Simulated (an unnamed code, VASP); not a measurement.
# Cross-check of PtS2 between VASP and the unnamed code

Wanted: the spread between two codes on one cell, functional and k mesh. The cell is taken from a series of runs on this material, whose earlier steps may have relaxed, scaled, displaced or heated it; both programs get it as it stands.

Calculated with the unnamed code; plane waves, with VASP 6.6.1 beside it; PBEsol.

**1. Starting point**

The cell holds 3 atoms: 1 Pt and 2 S. Its edges and angles: a = 3.536 Å, b = 3.562 Å, c = 29.504 Å, α = 90.0°, β = 90.0°, γ = 119.8°. Vacuum lies along c.

As a file:

```
Pt S
1.0
     3.53585    0.00000    0.00000
    -1.76792    3.09276    0.00000
     0.00000    0.00000   29.50400
Pt S
1 2
Direct
  0.00000 0.00000 0.33894
  0.33230 0.66460 0.37983
  0.66770 0.33540 0.29804
```

**2. VASP: zone-centre phonons, PBEsol, pair 1**

Second derivatives magnify differences that forces hide, and they need a tight electronic threshold.

Lines of VASP's logs that name or quote its potential files are left out.

File INCAR:

```
SYSTEM = PtS2
PREC = Accurate
ENCUT = 500
EDIFF = 1E-08
NELM = 120
ISMEAR = 0
SIGMA = 0.01
LREAL = .FALSE.
ALGO = Normal
GGA = PS
NBANDS = 17
LASPH = .TRUE.
LORBIT = 11
LWAVE = .FALSE.
LCHARG = .FALSE.
ISIF = 2
LDIPOL = .TRUE.
IDIPOL = 3
DIPOL = 0.5 0.5 0.339
LVHAR = .TRUE.
IBRION = 8
GGA_COMPAT = .FALSE.
EFERMI = MIDGAP
NELMDL = -8
KPAR = 2
```

File POSCAR:

```
PtS2
1.0
    3.5358486852      0.0000000000      0.0000000000
   -1.7679243426      3.0927561331      0.0000000000
    0.0000000000      0.0000000000     29.5040000000
Pt S
1 2
Direct
    0.0000000000      0.0000000000      0.3389370933
    0.3323007448      0.6646014895      0.3798307186
    0.6676992552      0.3353985105      0.2980434680
```

File KPOINTS:

```
Automatic mesh
0
Gamma
9 9 1
0 0 0
```

The projector-augmented-wave data sets are Pt and S (PBE family, release 64).

Started as:

```bash
mpirun -np 2 vasp_std
```

Numbers of over 12 decimals in the logs are rounded to 6 here.

Output:

```text
[banner, memory and clock lines left out]
running    2 mpi-ranks, on    1 nodes
 distrk:  each k-point on    1 cores,    2 groups
 distr:  one band on    1 cores,    1 groups

 POSCAR found type information on POSCAR PtS
 POSCAR found :  2 types and       3 ions
|                                                                             |
|               ----> ADVICE to this user running VASP <----                  |
|                                                                             |
|     You enforced a specific xc type in the INCAR file but a different       |
|     [... a line on the potential file left out ...]
|     I HOPE YOU KNOW WHAT YOU ARE DOING!                                     |
|                                                                             |

 LDA part: xc-table for (Slater+PW92), standard interpolation
 POSCAR, INCAR and KPOINTS ok, starting setup
 FFT: planning ... GRIDC
 FFT: planning ... GRID_SOFT
 FFT: planning ... GRID
 WAVECAR not read
 entering main loop
       N       E                     dE             d eps       ncg     rms          rms(c)
DAV:   1     0.176337045746E+03    0.17634E+03   -0.68711E+03   850   0.884E+02
DAV:   2     0.229357476157E+01   -0.17404E+03   -0.16383E+03  1404   0.166E+02
DAV:   3    -0.179500237228E+02   -0.20244E+02   -0.19966E+02  1111   0.723E+01
DAV:   4    -0.183161952383E+02   -0.36617E+00   -0.36551E+00  1216   0.116E+01
DAV:   5    -0.183232941151E+02   -0.70989E-02   -0.70975E-02  1233   0.154E+00
DAV:   6    -0.183235731932E+02   -0.27908E-03   -0.27907E-03  1258   0.287E-01
DAV:   7    -0.183235818855E+02   -0.86922E-05   -0.86923E-05  1238   0.428E-02
DAV:   8    -0.183235824124E+02   -0.52696E-06   -0.52692E-06  1291   0.958E-03    0.182E+01
DAV:   9    -0.171839088912E+02    0.11397E+01   -0.74612E+00  1007   0.252E+01    0.113E+01
DAV:  10    -0.170197252898E+02    0.16418E+00   -0.20339E+00   944   0.142E+01    0.437E+00
DAV:  11    -0.169401948685E+02    0.79530E-01   -0.17222E-01  1059   0.417E+00    0.970E-01
DAV:  12    -0.169350245279E+02    0.51703E-02   -0.35508E-02  1121   0.158E+00    0.279E-01
DAV:  13    -0.169352178107E+02   -0.19328E-03   -0.20267E-03  1098   0.318E-01    0.325E-01
DAV:  14    -0.169353351779E+02   -0.11737E-03   -0.41728E-04  1125   0.179E-01    0.376E-01
[...]
DAV:  28    -0.169354067707E+02   -0.21862E-06   -0.64749E-09   994   0.445E-04    0.207E-03
DAV:  29    -0.169354070021E+02   -0.23134E-06   -0.25225E-08   946   0.794E-04    0.279E-04
DAV:  30    -0.169354070853E+02   -0.83260E-07   -0.22759E-09   994   0.298E-04    0.490E-04
DAV:  31    -0.169354071688E+02   -0.83466E-07   -0.40279E-10   888   0.122E-04    0.265E-04
DAV:  32    -0.169354072238E+02   -0.54975E-07   -0.94291E-10   902   0.148E-04    0.532E-05
DAV:  33    -0.169354072376E+02   -0.13821E-07    0.17041E-10   982   0.482E-05    0.765E-05
DAV:  34    -0.169354072525E+02   -0.14940E-07    0.13958E-10   873   0.367E-05    0.105E-05
DAV:  35    -0.169354072620E+02   -0.94913E-08    0.16903E-10   859   0.311E-05
   1 F= -.16935407E+02 E0= -.16935407E+02  d E =0.000000E+00
 Linear response reoptimize wavefunctions to high precision
DAV:   1    -0.169354072704E+02   -0.83983E-08    0.16817E-10   827   0.229E-05
DAV:   2    -0.169354072704E+02   -0.54570E-11    0.23203E-10   905   0.543E-06
 Linear response DOF=           6
 Linear response progress:
  Degree of freedom:   1/  6
       N       E                     dE             d eps       ncg     rms          rms(c)
RMM:   1    -0.251734111350E+00   -0.25173E+00   -0.24799E-01  1572   0.337E+00
RMM:   2    -0.242671260601E+00    0.90629E-02   -0.86055E-03  1344   0.567E-01    0.244E-01
[...]
first order change of Fermi-energy   0.75496E-03
 force on displaced ion       1 direction 1 : -17.995   0.000   0.000
 Linear response progress:
  Degree of freedom:   2/  6
       N       E                     dE             d eps       ncg     rms          rms(c)
RMM:   1    -0.251967492360E+00   -0.25197E+00   -0.24870E-01  1574   0.337E+00
RMM:   2    -0.242788843040E+00    0.91786E-02   -0.85333E-03  1343   0.566E-01    0.244E-01
RMM:   3    -0.242418753802E+00    0.37009E-03   -0.63083E-04  1323   0.151E-01    0.148E-01
RMM:   4    -0.242938740221E+00   -0.51999E-03   -0.10323E-03  1400   0.174E-01    0.273E-02
RMM:   5    -0.242902180426E+00    0.36560E-04   -0.87131E-05  1466   0.582E-02    0.111E-02
RMM:   6    -0.242917016739E+00   -0.14836E-04   -0.85627E-06  1520   0.166E-02    0.369E-03
RMM:   7    -0.242915518436E+00    0.14983E-05   -0.15565E-06  1515   0.663E-03    0.112E-03
RMM:   8    -0.242904420854E+00    0.11098E-04   -0.13141E-07  1534   0.206E-03    0.766E-04
RMM:   9    -0.242898398904E+00    0.60219E-05   -0.62071E-08  1512   0.127E-03    0.135E-04
RMM:  10    -0.242896768860E+00    0.16300E-05   -0.91351E-09  1543   0.332E-04    0.424E-05
RMM:  11    -0.242897037889E+00   -0.26903E-06   -0.39009E-08  1590   0.926E-05    0.345E-05
RMM:  12    -0.242897280315E+00   -0.24243E-06    0.29382E-08  1531   0.475E-05    0.169E-05
RMM:  13    -0.242897473397E+00   -0.19308E-06   -0.92030E-08  1556   0.401E-05    0.333E-06
RMM:  14    -0.242897501707E+00   -0.28311E-07   -0.22738E-08  1580   0.209E-05    0.205E-06
RMM:  15    -0.242897484599E+00    0.17108E-07   -0.88231E-08  1547   0.163E-05    0.893E-07
[...]
RMM:  12    -0.276635684985E+00   -0.31662E-05   -0.84494E-07  1553   0.148E-03    0.228E-04
RMM:  13    -0.276634394646E+00    0.12903E-05    0.16724E-06  1627   0.106E-03    0.130E-04
RMM:  14    -0.276633188285E+00    0.12064E-05    0.88232E-08  1602   0.424E-04    0.773E-05
RMM:  15    -0.276631259396E+00    0.19289E-05   -0.17772E-06  1658   0.487E-04    0.724E-05
RMM:  16    -0.276628992496E+00    0.22669E-05    0.40558E-07  1627   0.257E-04    0.265E-05
RMM:  17    -0.276627977193E+00    0.10153E-05    0.80352E-07  1600   0.983E-05    0.160E-05
RMM:  18    -0.276626781620E+00    0.11956E-05    0.16493E-07  1589   0.831E-05    0.109E-05
RMM:  19    -0.276626545147E+00    0.23647E-06    0.10751E-07  1582   0.445E-05    0.410E-06
RMM:  20    -0.276626439465E+00    0.10568E-06    0.28534E-08  1583   0.315E-05    0.180E-06
RMM:  21    -0.276626441497E+00   -0.20316E-08    0.56775E-08  1558   0.144E-05    0.146E-06
 first order change of Fermi-energy   0.13768E+00
 force on displaced ion       1 direction 3 :  -0.000   0.035 -18.632
 Linear response progress:
  Degree of freedom:   4/  6
       N       E                     dE             d eps       ncg     rms          rms(c)
RMM:   1    -0.988145613147E-01   -0.98815E-01    0.19129E-02  3399   0.205E+00
RMM:   2    -0.969546313787E-01    0.18599E-02   -0.28419E-03  2302   0.330E-01    0.157E-01
RMM:   3    -0.970328858993E-01   -0.78255E-04   -0.12036E-04  2276   0.692E-02    0.855E-02
RMM:   4    -0.971915325675E-01   -0.15865E-03   -0.46316E-05  2410   0.390E-02    0.109E-02
RMM:   5    -0.971691181490E-01    0.22414E-04   -0.19760E-06  2512   0.850E-03    0.431E-03
RMM:   6    -0.971496567515E-01    0.19461E-04   -0.36931E-07  2509   0.319E-03    0.120E-03
RMM:   7    -0.971563569046E-01   -0.67002E-05    0.12248E-09  2484   0.113E-03    0.280E-04
RMM:   8    -0.971567509482E-01   -0.39404E-06    0.16554E-07  2564   0.313E-04    0.881E-05
RMM:   9    -0.971566574683E-01    0.93480E-07    0.69078E-08  2548   0.987E-05    0.477E-05
RMM:  10    -0.971565925025E-01    0.64966E-07   -0.87449E-09  2472   0.915E-05    0.107E-05
RMM:  11    -0.971566740639E-01   -0.81561E-07   -0.88453E-08  2641   0.336E-05    0.645E-06
RMM:  12    -0.971567048138E-01   -0.30750E-07    0.45595E-08  2531   0.238E-05    0.403E-06
RMM:  13    -0.971567264844E-01   -0.21671E-07    0.26931E-08  2430   0.245E-05    0.778E-07
RMM:  14    -0.971567243444E-01    0.21400E-08    0.40489E-08  2442   0.204E-05    0.460E-07
 first order change of Fermi-energy  -0.59349E-03
 force on displaced ion       2 direction 1 :  -9.779   0.003   0.000
 Linear response progress:
  Degree of freedom:   5/  6
       N       E                     dE             d eps       ncg     rms          rms(c)
RMM:   1    -0.992398649824E-01   -0.99240E-01    0.17998E-02  2069   0.205E+00
RMM:   2    -0.971881981275E-01    0.20517E-02   -0.28588E-03  1416   0.331E-01    0.158E-01
RMM:   3    -0.972657351213E-01   -0.77537E-04   -0.12206E-04  1383   0.695E-02    0.860E-02
RMM:   4    -0.974271789262E-01   -0.16144E-03   -0.48617E-05  1471   0.396E-02    0.111E-02
RMM:   5    -0.974048107494E-01    0.22368E-04   -0.32086E-06  1550   0.922E-03    0.473E-03
RMM:   6    -0.973878823597E-01    0.16928E-04   -0.26439E-07  1537   0.408E-03    0.199E-03
RMM:   7    -0.973854376928E-01    0.24447E-05   -0.17562E-07  1536   0.139E-03    0.786E-04
RMM:   8    -0.973909641146E-01   -0.55264E-05   -0.35664E-09  1495   0.858E-04    0.177E-04
RMM:   9    -0.973909340116E-01    0.30103E-07   -0.61759E-09  1576   0.215E-04    0.756E-05
RMM:  10    -0.973906805148E-01    0.25350E-06   -0.91396E-09  1509   0.107E-04    0.149E-05
RMM:  11    -0.973908395731E-01   -0.15906E-06   -0.42805E-08  1598   0.424E-05    0.715E-06
RMM:  12    -0.973908698096E-01   -0.30236E-07    0.79408E-09  1583   0.254E-05    0.415E-06
RMM:  13    -0.973908956038E-01   -0.25794E-07    0.97348E-09  1513   0.256E-05    0.113E-06
RMM:  14    -0.973908935445E-01    0.20594E-08    0.23394E-09  1498   0.211E-05    0.539E-07
 first order change of Fermi-energy  -0.78830E+00
 force on displaced ion       2 direction 2 :   0.000  -9.612   0.029
 Linear response progress:
  Degree of freedom:   6/  6
       N       E                     dE             d eps       ncg     rms          rms(c)
RMM:   1    -0.150279040962E+00   -0.15028E+00   -0.28550E-02  2207   0.205E+00
RMM:   2    -0.137078353440E+00    0.13201E-01   -0.60428E-03  1500   0.490E-01    0.311E-01
RMM:   3    -0.134994460391E+00    0.20839E-02   -0.14391E-02  1573   0.454E-01    0.255E-01
RMM:   4    -0.133276475361E+00    0.17180E-02   -0.17717E-03  1480   0.195E-01    0.118E-01
RMM:   5    -0.133304677091E+00   -0.28202E-04   -0.25386E-04  1516   0.726E-02    0.364E-02
RMM:   6    -0.133480615523E+00   -0.17594E-03   -0.14620E-05  1537   0.198E-02    0.119E-02
RMM:   7    -0.133577603800E+00   -0.96988E-04   -0.36853E-06  1539   0.958E-03    0.436E-03
RMM:   8    -0.133625907791E+00   -0.48304E-04   -0.11804E-06  1541   0.475E-03    0.242E-03
RMM:   9    -0.133675584387E+00   -0.49677E-04   -0.12564E-06  1506   0.401E-03    0.139E-03
RMM:  10    -0.133722525343E+00   -0.46941E-04   -0.14364E-06  1524   0.357E-03    0.780E-04
RMM:  11    -0.133750356744E+00   -0.27831E-04   -0.12201E-06  1596   0.266E-03    0.417E-04
RMM:  12    -0.133751506090E+00   -0.11493E-05    0.23707E-07  1600   0.563E-04    0.230E-04
RMM:  13    -0.133756575890E+00   -0.50698E-05    0.21399E-07  1611   0.119E-03    0.141E-04
RMM:  14    -0.133755861813E+00    0.71408E-06    0.21452E-07  1653   0.550E-04    0.794E-05
[...]
RMM:  20    -0.133751261913E+00    0.21661E-06    0.14740E-08  1620   0.494E-05    0.208E-06
RMM:  21    -0.133751287457E+00   -0.25544E-07   -0.14582E-08  1551   0.252E-05    0.101E-06
RMM:  22    -0.133751316775E+00   -0.29318E-07   -0.12941E-08  1560   0.252E-05    0.847E-07
RMM:  23    -0.133751357275E+00   -0.40500E-07   -0.30951E-10  1560   0.230E-05    0.745E-07
RMM:  24    -0.133751388016E+00   -0.30741E-07   -0.56898E-09  1515   0.225E-05    0.470E-07
RMM:  25    -0.133751421814E+00   -0.33798E-07   -0.70108E-09  1564   0.226E-05    0.384E-07
RMM:  26    -0.133751443204E+00   -0.21390E-07   -0.94942E-09  1533   0.224E-05    0.152E-07
RMM:  27    -0.133751446850E+00   -0.36462E-08   -0.12535E-08  1490   0.222E-05    0.127E-07
 first order change of Fermi-energy  -0.19321E+00
 force on displaced ion       2 direction 3 :  -0.000   0.037 -11.350
 Linear response finished
```

From OUTCAR (step 2):

```text
ion  position               nearest neighbor table
   1  0.000  0.000  0.339-   3 2.38   2 2.38   3 2.38   2 2.38   3 2.38   2 2.38
   2  0.332  0.665  0.380-   1 2.38   1 2.38   1 2.38
   3  0.668  0.335  0.298-   1 2.38   1 2.38   1 2.38

  LATTYP: Found a base centered orthorhombic cell.
 ALAT       =     3.5358486852
 B/A-ratio  =     1.7493713156
 C/A-ratio  =     8.3442484752

 Subroutine GETGRP returns: Found  4 space group operations
 (whereof  2 operations were pure point group operations)

The static configuration has the point symmetry C_1h.
 The point group associated with its full space group is C_2h.

 Found     25 irreducible k-points:

   k-points           NKPTS =     25   k-points in BZ     NKDIM =     25   number of bands    NBANDS=     17

   dimension x,y,z NGX =    28 NGY =   28 NGZ =  216
   dimension x,y,z NGXF=    56 NGYF=   56 NGZF=  432

   ENCUT  =  500.0 eV  36.75 Ry    6.06 a.u.   6.45  6.50 53.79*2*pi/ulx,y,z

   NELECT =      22.0000    total number of electrons

 k-points in reciprocal lattice and weights: Automatic mesh
   0.00000000  0.00000000  0.00000000       0.012
   0.11111111 -0.00000000  0.00000000       0.049
   0.22222222  0.00000000  0.00000000       0.049
   0.33333333  0.00000000  0.00000000       0.049
   0.44444444  0.00000000  0.00000000       0.049
   0.00000000  0.11111111  0.00000000       0.025
   0.11111111  0.11111111  0.00000000       0.049
   0.22222222  0.11111111  0.00000000       0.049
   0.33333333  0.11111111  0.00000000       0.049
[...]
0.00000000  0.44444444  0.00000000       0.025
   0.11111111  0.44444444  0.00000000       0.025

 dipolmoment           0.000000      0.000000     -0.000000 electrons x Angstroem

 average (electrostatic) potential at core
       1 -78.2777       2 -95.4627       3 -95.4627

  Total       -0.2931763     -0.7354466     -0.0806772      0.0000000      0.0010714      0.0000000
  in kB       -1.4558587     -3.6520902     -0.4006278      0.0000000      0.0053205      0.0000000
  external PRESSURE =      -1.8361922 kB  Pullay stress =       0.0000000 kB

  energy-cutoff  :      500.00
  volume of cell :      322.64
      direct lattice vectors                 reciprocal lattice vectors
     3.535848685  0.000000000  0.000000000     0.282817532  0.161668097  0.000000000
    -1.767924343  3.092756133  0.000000000     0.000000000  0.323336195  0.000000000
     0.000000000  0.000000000 29.504000000     0.000000000  0.000000000  0.033893709

 POSITION                                       TOTAL-FORCE (eV/Angst)
 -----------------------------------------------------------------------------------
      0.00000      0.00000     10.00000         0.000000      0.000000      0.000000
      0.00000      2.05545     11.20653         0.000000      0.000456     -0.021116
      1.76792      1.03731      8.79347         0.000000     -0.000456      0.021116
 -----------------------------------------------------------------------------------
    total drift:                               -0.000000     -0.000000     -0.000018

 Eigenvectors and eigenvalues of the dynamical matrix
 ----------------------------------------------------

   1 f  =    9.984686 THz    62.735635 2PiTHz  333.053290 cm-1    41.293327 meV
             X         Y         Z           dx          dy          dz
      0.000000  0.000000 10.000000    -0.000000    0.000000   -0.000000
      0.000000  2.055450 11.206526     0.000000    0.009729   -0.707040
      1.767924  1.037306  8.793474     0.000000   -0.009729    0.707040

   2 f  =    9.832439 THz    61.779036 2PiTHz  327.974861 cm-1    40.663682 meV
             X         Y         Z           dx          dy          dz
      0.000000  0.000000 10.000000    -0.000000   -0.018486    0.491085
      0.000000  2.055450 11.206526     0.000000    0.022714   -0.615411
      1.767924  1.037306  8.793474     0.000000    0.022714   -0.615411

   3 f  =    9.543867 THz    59.965887 2PiTHz  318.349148 cm-1    39.470246 meV
             X         Y         Z           dx          dy          dz
      0.000000  0.000000 10.000000    -0.497497   -0.000000   -0.000000
      0.000000  2.055450 11.206526     0.613391    0.000000    0.000000
      1.767924  1.037306  8.793474     0.613391    0.000000    0.000000

   4 f  =    9.442161 THz    59.326848 2PiTHz  314.956592 cm-1    39.049623 meV
             X         Y         Z           dx          dy          dz
      0.000000  0.000000 10.000000     0.000000   -0.496879   -0.018563
      0.000000  2.055450 11.206526    -0.000000    0.613081    0.022684
      1.767924  1.037306  8.793474    -0.000000    0.613081    0.022684

   5 f  =    8.973325 THz    56.381061 2PiTHz  299.317888 cm-1    37.110672 meV
             X         Y         Z           dx          dy          dz
      0.000000  0.000000 10.000000    -0.000000   -0.000000    0.000000
      0.000000  2.055450 11.206526     0.707107    0.000000   -0.000000
      1.767924  1.037306  8.793474    -0.707107   -0.000000   -0.000000

   6 f  =    8.910524 THz    55.986474 2PiTHz  297.223089 cm-1    36.850950 meV
             X         Y         Z           dx          dy          dz
      0.000000  0.000000 10.000000     0.000000    0.000000    0.000000
      0.000000  2.055450 11.206526     0.000000   -0.707040   -0.009729
      1.767924  1.037306  8.793474    -0.000000    0.707040    0.009729

   7 f/i=    0.001017 THz     0.006389 2PiTHz    0.033917 cm-1     0.004205 meV
             X         Y         Z           dx          dy          dz
      0.000000  0.000000 10.000000     0.867466    0.000000   -0.000000
      0.000000  2.055450 11.206526     0.351784    0.000000   -0.000000
      1.767924  1.037306  8.793474     0.351784    0.000000   -0.000000

   8 f/i=    0.002013 THz     0.012648 2PiTHz    0.067146 cm-1     0.008325 meV
             X         Y         Z           dx          dy          dz
      0.000000  0.000000 10.000000    -0.000000    0.867597   -0.006932
      0.000000  2.055450 11.206526    -0.000000    0.351576   -0.002820
      1.767924  1.037306  8.793474    -0.000000    0.351576   -0.002820

   9 f/i=    0.067638 THz     0.424984 2PiTHz    2.256172 cm-1     0.279730 meV
             X         Y         Z           dx          dy          dz
      0.000000  0.000000 10.000000     0.000000   -0.006739   -0.870886
      0.000000  2.055450 11.206526     0.000000   -0.003058   -0.347486
      1.767924  1.037306  8.793474     0.000000   -0.003058   -0.347486

 ELASTIC MODULI CONTR FROM IONIC RELAXATION (kBar)
 Direction    XX          YY          ZZ          XY          YZ          ZX
 --------------------------------------------------------------------------------
 XX        -188.6884   -102.5625   -169.2088     -0.0000     83.5117      0.0000
 YY        -102.5625   -180.3061   -167.4049     -0.0000    -77.3299      0.0000
 ZZ        -169.2088   -167.4049   -197.4199     -0.0000      0.5706      0.0000
 XY          -0.0000     -0.0000     -0.0000    -45.7456      0.0000     80.2344
 YZ          83.5117    -77.3299      0.5706      0.0000   -157.8768     -0.0000
 ZX           0.0000      0.0000      0.0000     80.2344     -0.0000   -140.7252
 --------------------------------------------------------------------------------

 vacuum level on the upper side and lower side of the slab         2.070         2.070
```

The gap is read on the k-mesh alone, so it is an upper bound where the band edges lie off the mesh. Energies printed during the response cycles are not total energies of the cell. The PAW data sets were made with PBE, which is usual practice but a small mismatch for other functionals.

**Rerun: the dipole correction in a response run**

The input of VASP's phonon run in step 2 combines linear response (IBRION = 8) with the dipole correction (LDIPOL). VASP doesn't warn of that, but in this version the combination can spoil the modes that move atoms along the normal.

The rerun leaves the dipole correction out. Changes to INCAR:

```diff
-LDIPOL = .TRUE.
-IDIPOL = 3
-DIPOL = 0.5 0.5 0.339
-LVHAR = .TRUE.
-KPAR = 2
+KPAR = 8
```

KPAR shares the k points among the ranks. The runs side by side:

| run | LDIPOL |
| --- | --- |
| first run | on |
| rerun | off |
| finite displacements | on |

The modes in cm⁻¹, with imaginary ones negative and each column sorted, so that a row need not be the same vibration throughout:

| no. | first run | rerun | finite displacements |
| --- | --- | --- | --- |
| 1 | -2.3 | -0.1 | -0.1 |
| 2 | -0.1 | -0.1 | -0.1 |
| 3 | 0.0 | 0.0 | 0.0 |
| 4 | 297.2 | 297.2 | 297.3 |
| 5 | 299.3 | 299.3 | 299.3 |
| 6 | 315.0 | 315.0 | 315.0 |
| 7 | 318.3 | 318.3 | 318.4 |
| 8 | 328.0 | 326.3 | 326.4 |
| 9 | 333.1 | 332.7 | 332.8 |

Finite displacements (IBRION = 6) are an independent check, and do work with the dipole correction. Row by row, the rerun and that check differ by at most 0.1 cm⁻¹. The first run was on 2 MPI ranks of Intel Xeon Platinum 8259CL at 2.50GHz (Skylake/Cascade Lake), shared host. The new runs used another build of VASP 6.6.1, on 8 MPI ranks of AMD EPYC (Zen 3) in a virtual machine, shared host.

Row by row, the first run and the rerun differ by at most 2.2 cm⁻¹. The other numbers above are still those of the first settings.

(Part 1 of 3 ends here.)

[Lines on the potential files, build, host, timing and source positions are cut from VASP's logs without a mark.]

[Logs are printed without paths, hosts, clocks, repeated set-up lines and the standing remarks that a program may print on its own settings, such as how far it seeks lower states.]

[Hosts, paths, dates, database ids (printed as entryN), source tags and the programs' standing remarks are cut or masked in the printed files.]

[VASP runs that did not converge can be left out without a line of their own.]
